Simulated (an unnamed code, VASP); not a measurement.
## Pt in VASP and in the unnamed code

```
CELL_PARAMETERS angstrom
2.89377 0.00000 0.00000
-1.44689 2.50608 0.00000
0.00000 0.00000 9.33299
ATOMIC_POSITIONS crystal
Pt 0.00000 0.00000 0.00000
Pt 0.00000 0.00000 0.50000
Pt 0.33333 0.66667 0.75000
Pt 0.66667 0.33333 0.25000
```

Alike in both runs: task relaxation of cell and atoms; functional PBEsol; k mesh 6 × 6 × 2; occupations gaussian, width 0.1 eV; no spin polarisation.

|  | VASP | unnamed code |
| --- | --- | --- |
| version | VASP 6.6.1 | unnamed code |
| potentials or method | VASP PAW PBE potentials, release 64 (Pt), cutoff 600 eV | scalar-relativistic, plane waves, PAW |
| valence electrons in the cell | 40 | 72 |

|  | VASP | unnamed code | unnamed code less VASP |
| --- | --- | --- | --- |
| gap on the k mesh at the Fermi level, each at its own relaxed structure (eV) | none | none | - |
| relaxed volume (Å³/atom) | 15.01 | 15.02 | +0.013 |
| relaxed length of the cell vector where the two differ most in proportion (Å) | 9.236 | 9.246 | +0.0103 |

VASP's potentials were made for PBE, not for PBEsol. A gap of «none» marks a metal or a gap that the smearing closes. VASP's potentials hold 40 valence electrons a cell and the unnamed code's 72, so a difference there can come from the potentials and not from the codes.

The k mesh is coarse, so the values compare programs but aren't converged. Spin-orbit coupling is off throughout. Noted on VASP's run: too few bands were computed for a metal, which may touch its energy and stress.

Checking the settings:

There is a warning in the output of the VASP run above:

```
Your highest band is occupied at some k-points! Unless you are
performing a calculation for an insulator or semiconductor, without
unoccupied bands, you have included TOO FEW BANDS!! Please increase
the parameter NBANDS in file INCAR to ensure that the highest band
is unoccupied at all k-points. It is always recommended to include
a few unoccupied bands to accelerate the convergence of
molecular-dynamics runs (even for insulators or semiconductors),
since the presence of unoccupied bands improves wavefunction
prediction and helps to suppress 'band-crossings'.
```

With 24 bands the highest one wasn't always empty. A run without an empty band can't tell whether further states should be occupied, and if they should, its results are off.

So the calculation was run again with this line in the INCAR, all else as before:

```
NBANDS = 34
```

The warning no longer appears.

|  | first run | second run |
| --- | --- | --- |
| relaxed volume per atom (Å³) | 15.01 | 15.01 |
| relaxed length of the third cell vector (Å) | 9.236 | 9.236 |

Here the values hardly move, which could only be known by checking.

Both runs used VASP 6.6.1, the later one in a build with local bug fixes.
